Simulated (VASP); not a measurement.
## Pt: relaxation of cell and atoms with PBE

The system is Pt.

```xyz
4
Lattice="2.7339 0.0000 0.0000 -1.3670 2.3676 0.0000 0.0000 0.0000 10.0197" Properties=species:S:1:pos:R:3 pbc="T T T"
Pt    0.0000    1.5784    1.1930
Pt    1.3670    0.7892    6.2028
Pt    0.0000    1.5784    3.8168
Pt    1.3670    0.7892    8.8267
```

```
Program                : VASP 6.6.1
Task                   : relaxation of cell and atoms
Functional             : PBE
Potentials or basis    : VASP PAW PBE potentials, release 64 (Pt)
Cutoff                 : 600 eV
k mesh                 : 21 × 21 × 6
Occupations            : gaussian, width 0.1 eV
Spin                   : no spin polarisation
Dipole correction      : no
Further INCAR settings : ALGO = Normal; EDIFF = 1e-06; IBRION = 2; EDIFFG = -0.01; NSW = 100; ISIF = 3
```

```
Relaxed volume                         : 16.22 Å³/atom
Relaxed cell                           : a = 2.742 Å, b = 2.742 Å, c = 9.968 Å, α = 90.00°, β = 90.00°, γ = 120.00°
Space group after relaxing (to 0.05 Å) : P6_3/mmc (No. 194)
Energy gained by relaxing              : 0.5 meV/atom
Ionic steps                            : 6
Pressure after relaxing                : 0.0 GPa
```

Step by step:
```tsv
step	energy change (eV)	largest force (eV/Å)	pressure (GPa)	volume (Å³)
1	0.0000	0.0077	0.28	64.86
2	-0.0011	0.0445	-0.84	65.12
3	-0.0015	0.0258	-0.46	65.03
4	-0.0014	0.0192	0.68	64.70
5	-0.0019	0.0228	0.05	64.88
6	-0.0019	0.0000	0.02	64.89
```

Final structure:
```
Pt
1.0
     2.74164    0.00000    0.00000
    -1.37082    2.37433    0.00000
     0.00000    0.00000    9.96833
Pt
4
Direct
  0.33333 0.66667 0.11894
  0.66667 0.33333 0.61894
  0.33333 0.66667 0.38106
  0.66667 0.33333 0.88106
```

Levels at points of the mesh, in eV from the Fermi level:
| k point | band 16 | band 17 | band 18 | band 19 | band 20 | band 21 | band 22 | band 23 | band 24 |
| --- | --- | --- | --- | --- | --- | --- | --- | --- | --- |
| (0.00, 0.00, 0.00) | -1.85 | -1.85 | -1.13 | -1.13 | -0.93 | -0.93 | -0.93 | -0.06 | -0.06 |
| (0.00, 0.00, 0.50) | -2.39 | -1.62 | -1.62 | -1.62 | -1.62 | -0.36 | -0.36 | -0.36 | -0.36 |

It took 17 min on 1 thread of Intel(R) Xeon(R) Platinum 8375C CPU @ 2.90GHz (Ice Lake) (shared host), peak memory 0.42 GiB.

Caveat: the bands computed are all filled at some k points, so no gap is given; spin-orbit coupling is left out, which moves the levels of the heavy elements.

A second look at the settings:

There is a warning in the output of the VASP run above:

```
Your highest band is occupied at some k-points! Unless you are
performing a calculation for an insulator or semiconductor, without
unoccupied bands, you have included TOO FEW BANDS!! Please increase
the parameter NBANDS in file INCAR to ensure that the highest band
is unoccupied at all k-points. It is always recommended to include
a few unoccupied bands to accelerate the convergence of
molecular-dynamics runs (even for insulators or semiconductors),
since the presence of unoccupied bands improves wavefunction
prediction and helps to suppress 'band-crossings'.
```

With 24 bands the highest one wasn't always empty. A run without an empty band can't tell whether further states should be occupied, and if they should, its results are off.

The run was repeated with this line in the INCAR, all else as before:

```
NBANDS = 34
```

The warning no longer appears.

|  | first run | second run |
| --- | --- | --- |
| relaxed volume per atom (Å³) | 16.22 | 16.22 |
| relaxed length of the first cell vector (Å) | 2.742 | 2.742 |
| relaxed length of the third cell vector (Å) | 9.968 | 9.967 |

Here the values hardly move, which could only be known by checking.

Both runs used VASP 6.6.1, the later one in a build with local bug fixes. The second took 16 min on one core of an Intel Xeon Platinum 8375C, on a shared host.

The run was launched with:

```sh
cat potpaw_PBE.64/Pt/POTCAR > POTCAR
mpirun -np 1 vasp_std > vasp.out
```
